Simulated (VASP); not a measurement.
A run of VASP 6.6.1 is set up as follows.

POSCAR

```
Te2Mo
1.0
    3.5370942236      0.0000000000      0.0000000000
   -1.7685471118      3.0632134532      0.0000000000
    0.0000000000      0.0000000000      7.8269100272
Te Mo
2 1
Direct
    0.3333333333      0.6666666667      0.7705209884
    0.3333333333      0.6666666667      0.2294790116
    0.0000000000      0.0000000000      0.0000000000
```

File INCAR.step1:

```
ALGO = Normal
EDIFF = 1E-8
ENCUT = 500
ISMEAR = 0
LASPH = True
LCHARG = False
LMIXTAU = True
LREAL = False
LWAVE = True
METAGGA = R2SCAN
NELM = 80
PREC = Accurate
SIGMA = 0.01
```

File INCAR.step2:

```
ALGO = Exact
EDIFF = 1E-8
ENCUT = 500
ISMEAR = 0
ISTART = 1
LASPH = True
LCHARG = False
LMIXTAU = True
LOPTICS = True
LREAL = False
LWAVE = True
METAGGA = R2SCAN
NBANDS = 150
NELM = 1
PREC = Accurate
SIGMA = 0.01
```

INCAR.step3

```
ALGO = EVGW0
EDIFF = 1E-8
ENCUT = 500
ENCUTGW = 80.0
ISMEAR = 0
ISTART = 1
LASPH = True
LCHARG = False
LMIXTAU = True
LREAL = False
LWAVE = False
METAGGA = R2SCAN
NBANDS = 150
NBANDSGW = 21
NELMGW = 1
NOMEGA = 48
PREC = Accurate
PRECFOCK = Fast
SIGMA = 0.01
```

Contents of KPOINTS:

```
k-points
0
Gamma
  6 6 2
```

Potentials or basis: VASP PAW PBE potentials, release 64 (Te_GW, Mo_sv_GW).

Run with:

```bash
$ cat potpaw_PBE.64/Te_GW/POTCAR potpaw_PBE.64/Mo_sv_GW/POTCAR > POTCAR
$ cp INCAR.step1 INCAR
$ mpirun -np 1 vasp_std > vasp.out
$ cp INCAR.step2 INCAR
$ mpirun -np 1 vasp_std > vasp.out
$ cp INCAR.step3 INCAR
$ mpirun -np 1 vasp_std > vasp.out
```

Q: Estimate the quasiparticle gap.

A: 1.49 eV.

Q: What does it give for the least direct quasiparticle gap?

A: 1.61 eV.

Q: What does it give for the band gap of the starting levels on the mesh?

A: 1.14 eV.

Q: Predict the least direct gap of the starting levels on the mesh.

A: 1.16 eV.

Caveat: the k points lie up to 0.40 Å⁻¹ apart; screening cutoff and mesh are small and nothing is extrapolated, so the quasiparticle values aren't converged; spin-orbit coupling is left out, which moves the levels of the heavy elements.

A closer look at the VASP input:

There is a warning in the output of the VASP run above:

```
Automatic setting of frequency mesh for GW failed. Frequency mesh
properly not suitable for determining QP energies. Consider
increasing number of kpoints.
```

The frequency grid, with NOMEGA = 48 and OMEGAMAX left to VASP, is too coarse for a Kohn–Sham gap of 1.14 eV. By default VASP stretches the grid to reach the deepest valence level, and Mo_sv_GW holds deep semicore states, so few points are left for the transitions near the gap. The warning speaks of k-points, but it appears when OMEGAMAX/NOMEGA is more than about half the Kohn–Sham gap, and a denser frequency grid ends it on the same k mesh.

The run was repeated with these lines in the INCAR, all else as before:

```
NOMEGA = 96
OMEGAMAX = 30
```

The warning no longer appears. A third run, with NOMEGA = 192, tests whether that is enough.

|  | first run | second run | third run |
| --- | --- | --- | --- |
| quasiparticle gap (eV) | 1.49 | 1.35 | 1.33 |
| least direct quasiparticle gap (eV) | 1.61 | 1.47 | 1.46 |

The coarse grid made the gap 0.14 eV wider than the second run's. Refining further moves it by only 0.02 eV, so about 1.33 eV is the value to keep from these settings. The k mesh, the bands and the response cutoff are unchanged, so this says nothing about their convergence.

All runs used VASP 6.6.1, the later ones in a build with local bug fixes that don't change this comparison. The second took 32 min on one core of an Intel Xeon Platinum 8375C, on a shared host.
